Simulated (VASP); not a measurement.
# GaSb2 in VASP: a series of runs, part 2 of 2

VASP 6.6.1.

## (5) Single point, PBE

This run uses another cell than the first one.

Contents of INCAR:

```
PREC = Accurate ; ENCUT = 520
EDIFF = 1E-7 ; ISMEAR = 0
SIGMA = 0.1 ; LREAL = F
LASPH = T ; NELM = 100
ALGO = Normal ; ISIF = 2
LWAVE = F ; LCHARG = T
GGA = PE ; LELF = T
LVHAR = T ; NBANDS = 32
```

Contents of KPOINTS:

```
Automatic mesh
0
Gamma
  12 12 2
```

Contents of POSCAR:

```
GaSb2
1.0
    3.4362461422      0.0000000000      0.0000000000
   -1.7181230711      2.9758764528      0.0000000000
    0.0000000000      0.0000000000     23.9188749251
Ga Sb
2 4
Direct
    0.0000000000      0.0000000000      0.0000000000
    0.0000000000      0.0000000000      0.5000000000
    0.3333333333      0.6666666667      0.9117353100
    0.3333333333      0.6666666667      0.5882646900
    0.6666666667      0.3333333333      0.0882646900
    0.6666666667      0.3333333333      0.4117353100
```

Command:

```sh
$ cat potpaw_PBE.64/Ga_d/POTCAR potpaw_PBE.64/Sb/POTCAR > POTCAR
$ mpirun -np 1 vasp_std > vasp.out
```

Run time: 3 min. Hardware: 1 thread of AMD EPYC 9R45 (Zen 5), shared host; peak memory 0.5 GiB.

It converged, with:

```
Free energy            : -21.1380 eV
Pressure               : 0.1 GPa
Largest force          : 0.022 eV/Å
Band gap on the k mesh : zero (bands 23 and 24 overlap by 5.53 eV)
```

Forces on the atoms (eV/Å):
```
Ga   0.000  0.000  0.000
Ga   0.000  0.000  0.000
Sb   0.000  0.000 -0.022
Sb   0.000  0.000  0.022
Sb   0.000  0.000  0.022
Sb   0.000  0.000 -0.022
```

Stress tensor (GPa, compression positive):
```
0.03 0.00 0.00
0.00 0.03 0.00
0.00 0.00 0.11
```

Levels at points of the mesh, in eV from the Fermi level:
| k point | band 18 | band 19 | band 20 | band 21 | band 22 | band 23 | band 24 | band 25 | band 26 | band 27 |
| --- | --- | --- | --- | --- | --- | --- | --- | --- | --- | --- |
| (0.00, 0.00, 0.00) | -2.95 | 1.22 | 1.48 | 3.30 | 3.69 | 3.69 | 3.69 | 3.69 | 4.01 | 4.01 |
| (0.50, 0.00, 0.00) | -4.93 | -2.36 | -2.35 | -1.94 | -1.93 | 0.62 | 0.62 | 0.81 | 0.83 | 1.74 |
| (0.00, 0.00, 0.50) | -2.96 | 1.34 | 1.34 | 3.69 | 3.69 | 3.69 | 3.69 | 3.74 | 3.74 | 4.01 |
| (0.50, 0.00, 0.50) | -4.93 | -2.35 | -2.35 | -1.94 | -1.94 | 0.62 | 0.62 | 0.82 | 0.82 | 1.74 |

Caveat: spin-orbit coupling is left out, which moves the levels of the heavy elements.

## (6) Relaxation of cell and atoms, PBE

This run uses another cell than the first one.

Contents of INCAR:

```
SYSTEM = GaSb2
  PREC = Accurate
  ENCUT = 600
  EDIFF = 1E-6
  ISMEAR = 0
  SIGMA = 0.1
  LREAL = .FALSE.
  LASPH = .TRUE.
  NELM = 80
  ALGO = Normal
  ISIF = 3
  LWAVE = .FALSE.
  LCHARG = .FALSE.
  GGA = PE
  IBRION = 2
  NSW = 100
  EDIFFG = -0.01
```

Contents of KPOINTS:

```
regular mesh
0
G
  12 12 2
  0 0 0
```

Contents of POSCAR:

```
GaSb2
1.0
    3.3963126321      0.0000000000      0.0000000000
   -1.6981563161      2.9412930186      0.0000000000
    0.0000000000      0.0000000000     23.9862245385
Ga Sb
2 4
Direct
    0.0000000000      0.0000000000      0.0000000000
    0.0000000000      0.0000000000      0.5000000000
    0.3333333333      0.6666666667      0.9095082644
    0.3333333333      0.6666666667      0.5904917356
    0.6666666667      0.3333333333      0.0904917356
    0.6666666667      0.3333333333      0.4095082644
```

Potentials or basis: VASP PAW PBE potentials, release 64 (Ga_d, Sb).

Command:

```sh
$ cat potpaw_PBE.64/Ga_d/POTCAR potpaw_PBE.64/Sb/POTCAR > POTCAR
$ mpirun -np 1 vasp_std > vasp.out
```

OUTCAR:

```text
SYSTEM = GaSb2
   PREC = Accurate
   ENCUT = 600
   EDIFF = 1E-6
   ISMEAR = 0
   LREAL = .FALSE.
   LASPH = .TRUE.
   NELM = 80
   ISIF = 3
   GGA = PE
   IBRION = 2
   NSW = 100
   EDIFFG = -0.01

 ion  position               nearest neighbor table
   1  0.000  0.000  0.000-   3 2.93   5 2.93   5 2.93   3 2.93   5 2.93   3 2.93
   2  0.000  0.000  0.500-   4 2.93   6 2.93   6 2.93   4 2.93   6 2.93   4 2.93
   3  0.333  0.667  0.910-   1 2.93   1 2.93   1 2.93
   4  0.333  0.667  0.590-   2 2.93   2 2.93   2 2.93
   5  0.667  0.333  0.090-   1 2.93   1 2.93   1 2.93
   6  0.667  0.333  0.410-   2 2.93   2 2.93   2 2.93

  LATTYP: Found a hexagonal cell.
 ALAT       =     3.3963126321
 C/A-ratio  =     7.0624312708

  Lattice vectors:

 A1 = (   3.3963126321,   0.0000000000,   0.0000000000)
 A2 = (  -1.6981563161,   2.9412930186,   0.0000000000)
 A3 = (   0.0000000000,   0.0000000000,  23.9862245385)

Analysis of symmetry for initial positions (statically):
=====================================================================
 Subroutine PRICEL returns:
 Original cell was already a primitive cell.

 Routine SETGRP: Setting up the symmetry group for a
 hexagonal supercell.

 Subroutine GETGRP returns: Found 24 space group operations
 (whereof 12 operations were pure point group operations)
 out of a pool of 24 trial point group operations.

The static configuration has the point symmetry D_3d.
 The point group associated with its full space group is D_6h.

Analysis of symmetry for dynamics (positions and initial velocities):
=====================================================================
 Subroutine PRICEL returns:
 Original cell was already a primitive cell.

 Routine SETGRP: Setting up the symmetry group for a
 hexagonal supercell.

 Subroutine GETGRP returns: Found 24 space group operations
 (whereof 12 operations were pure point group operations)
 out of a pool of 24 trial point group operations.

The dynamic configuration has the point symmetry D_3d.
 The point group associated with its full space group is D_6h.

 Subroutine INISYM returns: Found 24 space group operations
 (whereof 12 operations are pure point group operations),
 and found     1 'primitive' translations

----------------------------------------------------------------------------------------

                                     Primitive cell

  volume of cell :     239.6116

  direct lattice vectors                    reciprocal lattice vectors
     3.396312632  0.000000000  0.000000000     0.294436970  0.169993264  0.000000000
    -1.698156316  2.941293019  0.000000000     0.000000000  0.339986528  0.000000000
     0.000000000  0.000000000 23.986224539     0.000000000  0.000000000  0.041690596

  length of vectors
     3.396312632  3.396312632 23.986224539     0.339986528  0.339986528  0.041690596

  position of ions in fractional coordinates (direct lattice)
     0.000000000  0.000000000  0.000000000
     0.000000000  0.000000000  0.500000000
     0.333333333  0.666666667  0.909508264
     0.333333333  0.666666667  0.590491736
     0.666666667  0.333333333  0.090491736
     0.666666667  0.333333333  0.409508264

[... 42 lines left out ...]
  0.416667 -0.000000  0.000000      6.000000
[... 16 lines left out ...]
  0.250000  0.000000  0.500000      6.000000
  0.333333  0.000000  0.500000      6.000000
 [... further k-points ...]
   k-points           NKPTS =     38   k-points in BZ     NKDIM =     38   number of bands    NBANDS=     27
   number of dos      NEDOS =    301   number of ions     NIONS =      6
   total plane-waves  NPLWV = 150528
   dimension x,y,z NGX =    28 NGY =   28 NGZ =  192
   dimension x,y,z NGXF=    56 NGYF=   56 NGZF=  384
   ions per type =               2   4
   NGX,Y,Z   is equivalent  to a cutoff of  13.71, 13.71, 13.31 a.u.
   NGXF,Y,Z  is equivalent  to a cutoff of  27.41, 27.41, 26.61 a.u.
 SYSTEM =  GaSb2
   PREC   = accura    normal or accurate (medium, high low for compatibility)
   ISTART =      0    job   : 0-new  1-cont  2-samecut
   ICHARG =      2    charge: 1-file 2-atom 10-const
   ISPIN  =      1    spin polarized calculation?
   LNONCOLLINEAR =      F non collinear calculations
   LSORBIT =      F    spin-orbit coupling
   LASPH  =      T    aspherical Exc in radial PAW
   ENCUT  =  600.0 eV  44.10 Ry    6.64 a.u.   6.78  6.78 47.91*2*pi/ulx,y,z
   NELM   =     80;   NELMIN=  2; NELMDL= -5     # of ELM steps
   EDIFF  = 0.1E-05   stopping-criterion for ELM
   LREAL  =      F    real-space projection
   EDIFFG = -.1E-01   stopping-criterion for IOM
   NSW    =    100    number of steps for IOM
   IBRION =      2    ionic relax: 0-MD 1-quasi-New 2-CG
   NFREE  =      1    steps in history (QN), initial steepest desc. (CG)
   ISIF   =      3    stress and relaxation
   ISYM   =      2    0-nonsym 1-usesym 2-fastsym
   POTIM  = 0.5000    time-step for ionic-motion
   TEBEG  =    0.0;   TEEND  =   0.0 temperature during run
   PSTRESS=    0.0 pullay stress
   NELECT =      46.0000    total number of electrons
   NUPDOWN=      -1.0000    fix difference up-down
   EMIN   =  10.00;   EMAX   =-10.00  energy-range for DOS
   EFERMI =   0.00;   METHOD = LEGACY
   ISMEAR =     0;   SIGMA  =   0.10  broadening in eV -4-tet -1-fermi 0-gaus
   EFERMI_NEDOS =   21; number of points for ismear=-14 and -15
   IALGO  =     38    algorithm
   IMIX   =      4    mixing-type and parameters
     AMIX     =   0.40;   BMIX     =  1.00
     AMIX_MAG =   1.60;   BMIX_MAG =  1.00
  volume/ion in A,a.u.               =      39.94       269.50
  Fermi-wavevector in a.u.,A,eV,Ry     =   0.944405  1.784666 12.135041  0.891900
  Thomas-Fermi vector in A             =   2.072206
   LORBIT       =      0    0 simple, 1 ext, 2 COOP (PROOUT), +10 PAW based schemes
   GGA     = PE    functional components
   LHFCALC =     F    Hartree Fock is set to
   AEXX    =    0.0000 exact exchange contribution
   IVDW    =     0    specifies the selected vdW correction
   LEPSILON=     F    determine dielectric tensor
   LRPA    =     F    only Hartree local field effects (RPA)
 conjugate gradient relaxation of ions
 non-spin polarized calculation
 Gauss-broadening in eV      SIGMA  =   0.10
  energy-cutoff  :      600.00
  volume of cell :      239.61
 maximum number of plane-waves:      8026
 NGX is ok and might be reduce to    28

--------------------------------------- Ionic step        1  -------------------------------------------

 number of electron      45.9999984 magnetization

 Free energy of the ion-electron system (eV)
  ---------------------------------------------------
  ext. energy  EPLUGINS =         0.00000000
  ---------------------------------------------------
  free energy    TOTEN  =       -21.09800676 eV

  energy without entropy =      -21.08246212  energy(sigma->0) =      -21.09023444

------------------------ aborting loop because EDIFF is reached ----------------------------------------

  FORCE on cell =-STRESS in cart. coord.  units (eV):
  Direction    XX          YY          ZZ          XY          YZ          ZX
  --------------------------------------------------------------------------------------
  -------------------------------------------------------------------------------------
  Total        1.0099103      1.0099103     -1.7997579     -0.0000000      0.0000000     -0.0000000
  in kB        6.7528258      6.7528258    -12.0341888     -0.0000000      0.0000000     -0.0000000
  external PRESSURE =       0.4904876 kB  Pullay stress =       0.0000000 kB
[... 147 lines left out ...]
--------------------------------------- Ionic step        5  -------------------------------------------

 number of electron      45.9999997 magnetization

 Free energy of the ion-electron system (eV)
  ---------------------------------------------------
  ext. energy  EPLUGINS =         0.00000000
  ---------------------------------------------------
  free energy    TOTEN  =       -21.13591937 eV

  energy without entropy =      -21.11846323  energy(sigma->0) =      -21.12719130

 E-fermi :   2.8969     XC(G=0):  -7.2600

 val. band max:        2.8936536178   @ k =   0.1667   0.0833   0.0000
 cond. band min:       2.9461143551   @ k =   0.2500   0.1667   0.0000
 fundamental gap:      0.0524607374
 Fermi energy:         2.8968550108

 k-point     1 :       0.0000    0.0000    0.0000
  band No.  band energies     occupation
      1     -12.0496      2.00000
      2     -12.0496      2.00000
      3     -12.0463      2.00000
      4     -12.0463      2.00000
      5     -12.0463      2.00000
      6     -12.0463      2.00000
[... 709 lines left out ...]
     26       4.0809      0.00000
     27       5.0702      0.00000

 [... further k-points ...]

------------------------ aborting loop because EDIFF is reached ----------------------------------------

  FORCE on cell =-STRESS in cart. coord.  units (eV):
  Direction    XX          YY          ZZ          XY          YZ          ZX
  --------------------------------------------------------------------------------------
  -------------------------------------------------------------------------------------
  Total       -0.0128087     -0.0128087      0.0016664      0.0000000      0.0000000     -0.0000000
  in kB       -0.0852831     -0.0852831      0.0110950      0.0000000      0.0000000     -0.0000000
  external PRESSURE =      -0.0531571 kB  Pullay stress =       0.0000000 kB
[... 21 lines left out ...]
  FREE ENERGIE OF THE ION-ELECTRON SYSTEM (eV)
  ---------------------------------------------------
  free  energy   TOTEN  =       -21.1359193743 eV

  energy  without entropy=      -21.1184632280  energy(sigma->0) =      -21.12719130

 reached required accuracy - stopping structural energy minimisation
```

Wall time 8.8 min (1 thread of AMD EPYC 9R45 (Zen 5), shared host); peak memory 0.56 GiB.

What came out:

```yaml
Free_energy: -21.1359 eV
Relaxed_cell: a = 3.441 Å, b = 3.441 Å, c = 23.462 Å, α = 90.00°, β = 90.00°, γ = 120.00°
Space_group_after_relaxing_to_0.1_Å: P6_3/mmc (No. 194)
Energy_gained_by_relaxing: 6.3 meV/atom
Ionic_steps: 5
Pressure_after_relaxing: 0.0 GPa
```

Step by step:
```
step  energy change (eV)  largest force (eV/Å)  pressure (GPa)  volume (Å³)
   1              0.0000                0.2030            0.05       239.61
   2             -0.0335                0.0643            0.03       239.99
   3             -0.0379                0.0088            0.05       240.16
   4             -0.0379                0.0130            0.05       240.17
   5             -0.0379                0.0001           -0.01       240.63
```

Final structure:
```
Ga Sb
1.0
     3.44135    0.00000    0.00000
    -1.72067    2.98030    0.00000
     0.00000    0.00000   23.46207
Ga Sb
2 4
Direct
  0.00000 0.00000 0.00000
  0.00000 0.00000 0.50000
  0.33333 0.66667 0.91011
  0.33333 0.66667 0.58989
  0.66667 0.33333 0.08989
  0.66667 0.33333 0.41011
```

Caveat: the highest band isn't always empty, so the run may have too few bands; the relaxation moved the vacuum too, so the length across it says nothing of the material; spin-orbit coupling is left out, which moves the levels of the heavy elements.

## (7) The runs side by side

| task | cell | k mesh | cutoff (eV) | gap on the mesh (eV) | pressure (GPa) | relaxed volume (Å³/atom) | largest force (eV/Å) |
| --- | --- | --- | --- | --- | --- | --- | --- |
| single point | a = 3.281, b = 3.281, c = 22.522 Å, angles 90.0, 90.0, 120.0°, 6 atoms, atomic positions A | 6 × 6 × 1 | 520 | none | - | - | 8.13 |
| single point | a = 3.396, b = 3.396, c = 23.986 Å, angles 90.0, 90.0, 120.0°, 6 atoms, atomic positions B | 6 × 6 × 1 | 520 | none | -0.1 | - | 0.01 |
| relaxation of cell and atoms | relaxed from a = 3.281, b = 3.281, c = 22.522 Å, angles 90.0, 90.0, 120.0°, 6 atoms, atomic positions A | 6 × 6 × 1 | 600 | - | - | 47.19 | 0.01 |
| single point | a = 3.436, b = 3.436, c = 23.919 Å, angles 90.0, 90.0, 120.0°, 6 atoms, atomic positions C | 12 × 12 × 2 | 520 | none | 0.1 | - | 0.02 |
| relaxation of cell and atoms | relaxed from a = 3.396, b = 3.396, c = 23.986 Å, angles 90.0, 90.0, 120.0°, 6 atoms, atomic positions B | 12 × 12 × 2 | 600 | - | 0.0 | 40.11 | - |

Alike in all rows: level PBE; potentials or basis VASP PAW PBE potentials, release 64 (Ga_d, Sb); no spin polarisation; smearing gaussian 0.1 eV.

Caveats: some runs use coarse meshes; spin-orbit coupling is left out, which moves the levels of the heavy elements; there is no dipole correction, which matters where the two faces differ (at least some runs); the highest band isn't always empty, so the run may have too few bands (at least some runs); the relaxation moved the vacuum too, so the length across it says nothing of the material (at least some runs); the volume moved by over 15 % at a fixed basis, so the end points are rough (at least some runs).

Absolute energies hang on the potentials; compare differences alone.

The gap in the log of VASP goes by the Fermi energy; the results here count the filled bands.

Follow-up:

There is a warning in the output of one of the VASP runs behind these results (GaSb2, PBE, 6×6×1 mesh; its input isn't in this part, but step 7 uses its results):

```
Your highest band is occupied at some k-points! Unless you are
performing a calculation for an insulator or semiconductor, without
unoccupied bands, you have included TOO FEW BANDS!! Please increase
the parameter NBANDS in file INCAR to ensure that the highest band
is unoccupied at all k-points. It is always recommended to include
a few unoccupied bands to accelerate the convergence of
molecular-dynamics runs (even for insulators or semiconductors),
since the presence of unoccupied bands improves wavefunction
prediction and helps to suppress 'band-crossings'.
```

With 27 bands the highest one wasn't always empty. A run without an empty band can't tell whether further states should be occupied, and if they should, its results are off.

The run was repeated with this line in the INCAR, and nothing else changed:

```
NBANDS = 38
```

The warning no longer appears.

|  | first run | second run |
| --- | --- | --- |
| energy per atom, σ → 0 (eV) | -3.5152 | -3.5247 |
| relaxed volume per atom (Å³) | 47.19 | 47.08 |

With the change the energy per atom falls by 0.0095 eV. As far as this setting goes, the second run's values are the better ones. But the second run ends far from its input cell, whose plane waves it kept, so it should be relaxed again from there. The other settings and the input cell are as before, and weren't tested.

Both runs used VASP 6.6.1, the later one in a build with local bug fixes that don't change this comparison. The second took 18 min on one core of an Intel Xeon Platinum 8259CL, on a shared host.
